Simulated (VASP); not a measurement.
# BaTiO3 (P4mm) in VASP: a series of runs, part 2 of 3

VASP 6.6.1. The steps go on from the part before.

## (4) Optical spectrum, PBE

INCAR reads:

```
PREC = Accurate ; ENCUT = 520
EDIFF = 1E-6 ; ISMEAR = 0
SIGMA = 0.03 ; LREAL = F
LASPH = T ; NELM = 80
ALGO = Normal ; ISIF = 2
LWAVE = F ; LCHARG = F
GGA = PE ; LOPTICS = T
NBANDS = 52 ; NEDOS = 1000
CSHIFT = 0.05 ; KPAR = 2
```

KPOINTS reads:

```
regular mesh
0
Gamma
  8 8 8
```

POSCAR reads:

```
BaTiO3                                  
1.0
    3.9671433514      0.0000000000      0.0000000000
    0.0000000000      3.9671433514      0.0000000000
    0.0000000000      0.0000000000      4.0656693611
  Ba              Ti              O             
     1     1     3
Direct
     1.0000000000000000    0.0000000000000000    0.9986018169556405
     0.5000000000000000    0.5000000000000000    0.4819255879355182
     0.5000000000000000    0.5000000000000000    0.0291004766978163
     0.5000000000000000    0.0000000000000000    0.5166860592055121
     1.0000000000000000    0.5000000000000000    0.5166860592055121
```

Potentials or basis: VASP PAW PBE potentials, release 64 (Ba_sv, Ti_sv, O).

Launch:

```
$ cat potpaw_PBE.64/Ba_sv/POTCAR potpaw_PBE.64/Ti_sv/POTCAR potpaw_PBE.64/O/POTCAR > POTCAR
$ mpirun -np 2 vasp_std > vasp.out
```

OUTCAR:

```text
PREC = Accurate
   ENCUT = 520
   EDIFF = 1E-6
   ISMEAR = 0
   LREAL = F
   LASPH = T
   NELM = 80
   ISIF = 2
   GGA = PE

 ion  position               nearest neighbor table
   1  0.000  0.000  0.999-   4 2.79   5 2.79   5 2.79   4 2.79   3 2.81   3 2.81   3 2.81   3 2.81
                             4 2.89   5 2.89   5 2.89   4 2.89   2 3.42   2 3.42   2 3.42   2 3.42
   2  0.500  0.500  0.482-   3 1.84   4 1.99   5 1.99   4 1.99   5 1.99   3 2.22   1 3.42   1 3.42
                             1 3.42   1 3.42   1 3.50   1 3.50   1 3.50   1 3.50
   3  0.500  0.500  0.029-   2 1.84   2 2.22   1 2.81   1 2.81   1 2.81   1 2.81
   4  0.500  0.000  0.517-   2 1.99   2 1.99   1 2.79   1 2.79   1 2.89   1 2.89
   5  0.000  0.500  0.517-   2 1.99   2 1.99   1 2.79   1 2.79   1 2.89   1 2.89

  LATTYP: Found a simple tetragonal cell.
 ALAT       =     3.9671433514
 C/A-ratio  =     1.0248355053

  Lattice vectors:

 A1 = (   3.9671433514,   0.0000000000,   0.0000000000)
 A2 = (   0.0000000000,   3.9671433514,   0.0000000000)
 A3 = (   0.0000000000,   0.0000000000,   4.0656693611)

Analysis of symmetry for initial positions (statically):
=====================================================================
 Subroutine PRICEL returns:
 Original cell was already a primitive cell.

 Routine SETGRP: Setting up the symmetry group for a
 simple tetragonal supercell.

 Subroutine GETGRP returns: Found  8 space group operations
 (whereof  8 operations were pure point group operations)
 out of a pool of 16 trial point group operations.

The static configuration has the point symmetry C_4v.

Analysis of symmetry for dynamics (positions and initial velocities):
=====================================================================
 Subroutine PRICEL returns:
 Original cell was already a primitive cell.

 Routine SETGRP: Setting up the symmetry group for a
 simple tetragonal supercell.

 Subroutine GETGRP returns: Found  8 space group operations
 (whereof  8 operations were pure point group operations)
 out of a pool of 16 trial point group operations.

The dynamic configuration has the point symmetry C_4v.

 Subroutine INISYM returns: Found  8 space group operations
 (whereof  8 operations are pure point group operations),
 and found     1 'primitive' translations

----------------------------------------------------------------------------------------

                                     Primitive cell

  volume of cell :      63.9864

[... 148 lines left out ...]
 fundamental gap:      1.8124263915
 Fermi energy:         4.0925209348

 k-point     1 :       0.0000    0.0000    0.0000
  band No.  band energies     occupation
      1     -52.5829      2.00000
      2     -28.8754      2.00000
      3     -28.7991      2.00000
      4     -28.7991      2.00000
      5     -20.9907      2.00000
      6     -13.0457      2.00000
[... 829 lines left out ...]
     31      16.1975      0.00000
     32      16.9705      0.00000

 [... further k-points ...]

 [bands above 32 left out]

------------------------ aborting loop because EDIFF is reached ----------------------------------------

  FORCE on cell =-STRESS in cart. coord.  units (eV):
  Direction    XX          YY          ZZ          XY          YZ          ZX
  --------------------------------------------------------------------------------------
  -------------------------------------------------------------------------------------
  Total        2.5715886      2.5715886      2.5368808      0.0000000      0.0000000      0.0000000
  in kB       64.3908599     64.3908599     63.5218012      0.0000000      0.0000000      0.0000000
  external PRESSURE =      64.1011736 kB  Pullay stress =       0.0000000 kB

 VOLUME and BASIS-vectors are now :
 -----------------------------------------------------------------------------
  energy-cutoff  :      520.00
  volume of cell :       63.99
      direct lattice vectors                 reciprocal lattice vectors
     3.967143351  0.000000000  0.000000000     0.252070548  0.000000000  0.000000000
     0.000000000  3.967143351  0.000000000     0.000000000  0.252070548  0.000000000
     0.000000000  0.000000000  4.065669361     0.000000000  0.000000000  0.245961959

 POSITION                                       TOTAL-FORCE (eV/Angst)
 -----------------------------------------------------------------------------------
      0.00000      0.00000      4.05998        -0.000000      0.000000      0.012907
      1.98357      1.98357      1.95935        -0.000000     -0.000000      0.055711
      1.98357      1.98357      0.11831        -0.000000      0.000000     -0.093146
      1.98357      0.00000      2.10067         0.000000      0.000000      0.012264
      0.00000      1.98357      2.10067         0.000000      0.000000      0.012264
 -----------------------------------------------------------------------------------
    total drift:                                0.000000      0.000000      0.000059

  FREE ENERGIE OF THE ION-ELECTRON SYSTEM (eV)
  ---------------------------------------------------
  free  energy   TOTEN  =       -39.9802232669 eV

  energy  without entropy=      -39.9802232669  energy(sigma->0) =      -39.98022327

 electrical conductivity sigma (Mega S m-1) (frequency dependency in vasprun.xml)
  --------------------------------------------------------------------------------------
       0.000       0.000       0.000
       0.000       0.000       0.000
       0.000       0.000       0.000

  frequency dependent IMAGINARY DIELECTRIC FUNCTION (independent particle, no local field effects) density-density
     E(ev)      X         Y         Z        XY        YZ        ZX
  --------------------------------------------------------------------------------------------------------------
     0.00000     0.00000     0.00000     0.00000     0.00000     0.00000     0.00000
     1.06836     0.00000     0.00000     0.00000     0.00000     0.00000     0.00000
     2.13672     0.00850     0.00850     0.00000     0.00000     0.00000     0.00000
     3.20508     4.80374     4.80374     0.87800     0.00000     0.00000     0.00000
     4.27344    10.07918    10.07918     8.63245     0.00000     0.00000     0.00000
     5.34180     5.17350     5.17350     4.63010     0.00000     0.00000     0.00000
[... 92 lines left out ...]
   104.69935     0.00000     0.00000     0.00000     0.00000     0.00000     0.00000
   105.76772     0.00000     0.00000     0.00000     0.00000     0.00000     0.00000

  frequency dependent      REAL DIELECTRIC FUNCTION (independent particle, no local field effects) density-density
     E(ev)        X           Y           Z          XY          YZ          ZX
  --------------------------------------------------------------------------------------------------------------
     0.00000     6.47544     6.47544     6.06524     0.00000    -0.00000     0.00000
     1.06836     6.76425     6.76425     6.25654     0.00000    -0.00000     0.00000
     2.13672     8.46797     8.46797     7.03981    -0.00000    -0.00000     0.00000
     3.20508     8.63044     8.63044     9.24632    -0.00000    -0.00000    -0.00000
     4.27344     3.65732     3.65732     5.55143     0.00000    -0.00000     0.00000
     5.34180     2.21287     2.21287     2.77504    -0.00000     0.00000     0.00000
[... 92 lines left out ...]
   104.69935     0.94490     0.94490     0.94490    -0.00000     0.00000     0.00000
   105.76772     0.94607     0.94607     0.94607    -0.00000     0.00000     0.00000

  frequency dependent IMAGINARY DIELECTRIC FUNCTION (independent particle, no local field effects) current-current
     E(ev)      X         Y         Z        XY        YZ        ZX
  --------------------------------------------------------------------------------------------------------------
     0.00000     0.00000     0.00000     0.00000     0.00000     0.00000     0.00000
     1.06836     0.00000     0.00000     0.00000     0.00000     0.00000     0.00000
     2.13672     0.00931     0.00931     0.00000     0.00000    -0.00000     0.00000
     3.20508     4.79073     4.79073     0.87335     0.00000    -0.00000     0.00000
     4.27344    10.03282    10.03282     8.60135     0.00000     0.00000     0.00000
     5.34180     5.16922     5.16922     4.63237     0.00000     0.00000    -0.00000
[... 92 lines left out ...]
   104.69935     0.00000     0.00000     0.00000     0.00000     0.00000     0.00000
   105.76772     0.00000     0.00000     0.00000     0.00000     0.00000     0.00000

  frequency dependent      REAL DIELECTRIC FUNCTION (independent particle, no local field effects) current-current
     E(ev)        X           Y           Z          XY          YZ          ZX
  --------------------------------------------------------------------------------------------------------------
     0.00000     6.47755     6.47755     6.06667    -0.00000     0.00000     0.00000
     1.06836     6.76360     6.76360     6.25611    -0.00000     0.00000     0.00000
     2.13672     8.46031     8.46031     7.03901    -0.00000     0.00000     0.00000
     3.20508     8.45560     8.45560     9.19924    -0.00000    -0.00000     0.00000
     4.27344     3.39682     3.39682     5.31935    -0.00000     0.00000     0.00000
     5.34180     2.11821     2.11821     2.67701    -0.00000    -0.00000     0.00000
[... 92 lines left out ...]
   104.69935     0.94490     0.94490     0.94490     0.00000    -0.00000    -0.00000
   105.76772     0.94607     0.94607     0.94607     0.00000    -0.00000    -0.00000
```

Run time: 64 s. Hardware: 2 MPI ranks of AMD EPYC 9R45 (Zen 5), shared host; peak memory 0.5 GiB.

Results:

```
Free energy            : -39.9802 eV
Pressure               : 6.4 GPa
Largest force          : 0.093 eV/Å
Band gap on the k mesh : 1.81 eV, indirect (least direct gap 2.24 eV)
```

Forces on the atoms (eV/Å):
```
Ba   0.000  0.000  0.013
Ti   0.000  0.000  0.056
O    0.000  0.000 -0.093
O    0.000  0.000  0.012
O    0.000  0.000  0.012
```

Stress tensor (GPa, compression positive):
```
6.44 0.00 0.00
0.00 6.44 0.00
0.00 0.00 6.35
```

Mean-field levels at points of the mesh, in eV from the valence-band top:
| k point | band 18 | band 19 | band 20 | band 21 | band 22 | band 23 |
| --- | --- | --- | --- | --- | --- | --- |
| (0.00, 0.00, 0.00) | -0.54 | -0.42 | -0.42 | 1.81 | 2.20 | 2.20 |
| (0.50, 0.00, 0.00) | -1.74 | -1.22 | -1.04 | 2.32 | 3.56 | 3.63 |
| (0.50, 0.50, 0.00) | -1.05 | -1.05 | -0.08 | 3.65 | 3.65 | 4.02 |
| (0.00, 0.00, 0.50) | -2.03 | -0.73 | -0.73 | 1.96 | 3.57 | 3.57 |
| (0.50, 0.00, 0.50) | -1.02 | -0.98 | -0.32 | 3.58 | 3.59 | 3.93 |
| (0.50, 0.50, 0.50) | -0.24 | -0.24 | 0.00 | 4.19 | 4.19 | 4.24 |

Dielectric function (mean over the directions given):
```
energy (eV)  real part  imaginary part
       0.32       6.36            0.00
       0.96       6.54            0.00
       1.60       7.00            0.00
       2.35       8.23            0.48
       2.99       9.27            2.25
       3.63       9.95            6.18
       4.38       3.00           10.13
       5.02       2.63            3.55
       5.66       3.47            3.72
       6.41       3.84            3.69
       7.05       4.32            5.30
       7.69       1.63            4.25
       8.44       2.45            5.88
       9.08       0.99            5.62
       9.72       0.77            3.87
      10.47       0.32            6.46
      11.11      -0.30            2.63
      11.75      -0.85            2.23
      12.50      -0.16            1.17
      13.14       0.47            0.64
      13.78       0.93            0.62
      14.53       1.86            0.61
      15.17       1.84            1.67
      15.81       2.16            1.66
      16.56       2.43            1.42
      17.20       1.86            2.73
      17.84       2.40            2.60
      18.59       0.27            4.82
      19.23      -1.47            5.15
      19.98      -1.48            2.10
```

Caveat: independent-particle spectra lack excitons; spin-orbit coupling is left out, which moves the levels of the heavy elements.

## (5) G0W0 quasiparticle levels, PBE

POSCAR reads:

```
BaTiO3                                  
1.0
    3.9671433931      0.0000000000      0.0000000000
    0.0000000000      3.9671433931      0.0000000000
    0.0000000000      0.0000000000      4.0656695141
  Ba              Ti              O             
     1     1     3
Direct
     0.0000000000000000    1.0000000000000000    0.9986017954936577
     0.5000000000000000    0.5000000000000000    0.4819255835919415
     0.5000000000000000    0.5000000000000000    0.0291004934666255
     0.5000000000000000    1.0000000000000000    0.5166860637238945
     0.0000000000000000    0.5000000000000000    0.5166860637238945
```

INCAR.step1 reads:

```
PREC = Accurate ; ENCUT = 500
EDIFF = 1E-8 ; ISMEAR = 0
SIGMA = 0.01 ; LREAL = False
LASPH = True ; NELM = 80
ALGO = Normal ; LWAVE = True
LCHARG = False ; GGA = PE
KPAR = 4
```

INCAR.step2 reads:

```
PREC = Accurate ; ENCUT = 500
EDIFF = 1E-8 ; ISMEAR = 0
SIGMA = 0.01 ; LREAL = False
LASPH = True ; NELM = 1
ALGO = Exact ; LWAVE = True
LCHARG = False ; GGA = PE
KPAR = 4 ; NBANDS = 261
LOPTICS = True ; ISTART = 1
```

INCAR.step3 reads:

```
PREC = Accurate ; ENCUT = 500
EDIFF = 1E-8 ; ISMEAR = 0
SIGMA = 0.01 ; LREAL = False
LASPH = True ; ALGO = EVGW0
LWAVE = False ; LCHARG = False
GGA = PE ; KPAR = 4
NELMGW = 1 ; NBANDS = 261
ENCUTGW = 150 ; NOMEGA = 48
PRECFOCK = Fast ; ISTART = 1
NBANDSGW = 28
```

KPOINTS reads:

```
regular mesh
0
Gamma
  4 4 4
```

Potentials or basis: VASP PAW PBE potentials, release 64 (Ba_sv_GW, Ti_sv_GW, O_GW).

Launch:

```
$ cat potpaw_PBE.64/Ba_sv_GW/POTCAR potpaw_PBE.64/Ti_sv_GW/POTCAR potpaw_PBE.64/O_GW/POTCAR > POTCAR
$ cp INCAR.step1 INCAR
$ mpirun -np 4 vasp_std > vasp.out
$ cp INCAR.step2 INCAR
$ mpirun -np 4 vasp_std > vasp.out
$ cp INCAR.step3 INCAR
$ mpirun -np 4 vasp_std > vasp.out
```

OUTCAR:

```text
PREC = Accurate
   ENCUT = 500
   EDIFF = 1E-8
   ISMEAR = 0
   LREAL = False
   LASPH = True
   GGA = PE
   NELMGW = 1
   ENCUTGW = 150
   PRECFOCK = Fast
   ISTART = 1

 ion  position               nearest neighbor table
   1  0.000  0.000  0.999-
   2  0.500  0.500  0.482-   3 1.84   4 1.99   5 1.99   4 1.99   5 1.99   3 2.22
   3  0.500  0.500  0.029-   2 1.84   2 2.22
   4  0.500  0.000  0.517-   2 1.99   2 1.99
   5  0.000  0.500  0.517-   2 1.99   2 1.99

  LATTYP: Found a simple tetragonal cell.
 ALAT       =     3.9671433931
 C/A-ratio  =     1.0248355331

  Lattice vectors:
[... 164 lines left out ...]
   HFSCREENC=   0.0000 screening length for correlation (either q_TF or 0.3 A-1)
   ENCUTFOCK=  -1.0 apply spherical cutoff to Coloumb kernel
   IVDW    =     0    specifies the selected vdW correction
   LEPSILON=     F    determine dielectric tensor
   LRPA    =     F    only Hartree local field effects (RPA)
   LRPAFORCE           =     F    calculate RPA forces
   ENCUTGW             = 150.0    cutoff for response function in eV
   ENCUTGWSOFT         = 120.0    soft cutoff for Coulomb kernel in GW response function in eV
   ENCUTLF             =  -1.0    cutoff for local field effects
   NELMGW              =     1    number of iterations in solving QP/BSE equation
   NELMHF              =     1    number of iterations in the inner HF iteration
   NKREDLFX            =     1    NKREDLFY  =   1   NKREDLFZ  =   1
 non-spin polarized calculation
 Gauss-broadening in eV      SIGMA  =   0.01
  energy-cutoff  :      500.00
  volume of cell :       63.99
 maximum number of plane-waves:      1639
 NGX is ok and might be reduce to    30
  NGX = 16; NGY = 16; NGZ = 16
   NGX = 15   NGY = 15   NGZ = 15
 maximum number of plane-waves:       280

 QP shifts <psi_nk| G(iteration)W_0 |psi_nk>: iteration 1
 for sc-GW calculations column KS-energies equals QP-energies in previous step
 and V_xc(KS)=  KS-energies - (<T + V_ion + V_H > + <T+V_H+V_ion>^1  + <V_x>^1)

 k-point   1 :       0.0000    0.0000    0.0000
  band No.  KS-energies  QP-energies   sigma(KS)   V_xc(KS)     V^pw_x(r,r')   Z            occupation Imag(sigma)

      1     -50.9333     -51.9599     -26.7180     -24.9709     -41.6879       0.5876       2.0000       1.8338
      2     -27.2335     -28.1291     -25.4798     -24.1088     -34.6468       0.6533       2.0000       1.1122
      3     -27.1606     -28.0273     -25.4587     -24.1232     -34.6102       0.6490       2.0000       1.0397
      4     -27.1606     -28.0273     -25.4587     -24.1232     -34.6102       0.6490       2.0000       1.0397
      5     -19.2409     -20.4551     -16.8725     -15.1300     -24.5641       0.6968       2.0000       1.7061
      6     -11.4306     -12.7460     -21.2233     -19.2459     -30.6434       0.6652       2.0000       1.4794
[... 564 lines left out ...]
     27      13.3603      14.9390     -21.1423     -23.4402     -14.1261       0.6870       0.0000      -0.6883
     28      13.4974      14.9747     -18.9131     -20.9940     -12.3233       0.7099       0.0000      -0.6178
```

OUTCAR.step1:

```text
PREC = Accurate
   ENCUT = 500
   EDIFF = 1E-8
   ISMEAR = 0
   LREAL = False
[... 711 lines left out ...]
      1.98357      1.98357      1.95935        -0.000000     -0.000000     -0.062206
      1.98357      1.98357      0.11831        -0.000000      0.000000     -0.018016
      1.98357      0.00000      2.10067         0.000000      0.000000      0.050444
      0.00000      1.98357      2.10067         0.000000      0.000000      0.050444
 -----------------------------------------------------------------------------------
    total drift:                                0.000000      0.000000     -0.000318

  FREE ENERGIE OF THE ION-ELECTRON SYSTEM (eV)
  ---------------------------------------------------
  free  energy   TOTEN  =       -43.8354006629 eV

  energy  without entropy=      -43.8354006629  energy(sigma->0) =      -43.83540066
```

It took 9.4 min on 4 MPI ranks of AMD EPYC 9R45 (Zen 5), shared host; peak memory 1.3 GiB.

Results:

```yaml
Band_gap_on_the_k_mesh_mean-field_level: 1.86 eV, indirect (least direct gap 2.26 eV)
Quasiparticle_gap: 3.56 eV
Least_direct_quasiparticle_gap: 3.95 eV
```

Mean-field levels at points of the mesh, in eV from the valence-band top:
```
           k point  band 17  band 18  band 19  band 20  band 21  band 22  band 23  band 24
(0.00, 0.00, 0.00)    -1.27    -0.51    -0.40    -0.40     1.86     2.25     2.25     4.21
(0.50, 0.00, 0.00)    -1.91    -1.71    -1.19    -1.01     2.34     3.60     3.67     4.22
(0.50, 0.50, 0.00)    -1.84    -1.01    -1.01    -0.04     3.70     3.70     4.08     4.62
(0.00, 0.00, 0.50)    -1.98    -1.97    -0.69    -0.69     1.98     3.60     3.60     4.16
(0.50, 0.00, 0.50)    -1.76    -0.98    -0.94    -0.28     3.63     3.64     3.99     5.01
(0.50, 0.50, 0.50)    -2.45    -0.24    -0.24     0.00     4.23     4.23     4.29     6.56
```

Caveat: the cutoff is under 1.25 times the usual one of these potentials, so pressure, stress and relaxed cells hold a basis-set (Pulay) error; screening cutoff and mesh are small and nothing is extrapolated, so the quasiparticle values aren't converged; spin-orbit coupling is left out, which moves the levels of the heavy elements. A k mesh can miss the band edges.

(Part 2 of 3 ends here.)

Refining the calculation:

The output of one of the VASP runs behind these results (BaTiO3, GW on PBE, 4×4×4 mesh) holds a warning:

```
Automatic setting of frequency mesh for GW failed. Frequency mesh
properly not suitable for determining QP energies. Consider
increasing number of kpoints.
```

The frequency grid, with NOMEGA = 48 and OMEGAMAX left to VASP, is too coarse for a Kohn–Sham gap of 1.86 eV. The warning speaks of k-points, but it appears when OMEGAMAX/NOMEGA is more than about half the Kohn–Sham gap, and a denser frequency grid ends it on the same k mesh.

So the calculation was run again with these lines in the INCAR, and nothing else changed:

```
NOMEGA = 96
OMEGAMAX = 30
```

The warning no longer appears. A third run, with NOMEGA = 192, tests whether that is enough.

|  | first run | second run | third run |
| --- | --- | --- | --- |
| quasiparticle gap (eV) | 3.56 | 3.38 | 3.35 |
| least direct quasiparticle gap (eV) | 3.95 | 3.77 | 3.75 |

The coarse grid made the gap 0.18 eV wider than the second run's. Refining further moves it by only 0.03 eV, so about 3.35 eV is the value to keep from these settings. The k mesh, the bands and the response cutoff are unchanged, so this says nothing about their convergence.

All runs used VASP 6.6.1, the later ones in a build with local bug fixes that don't change this comparison. The second took 33 min on one core of an Intel Xeon 6975P-C, on a shared host.
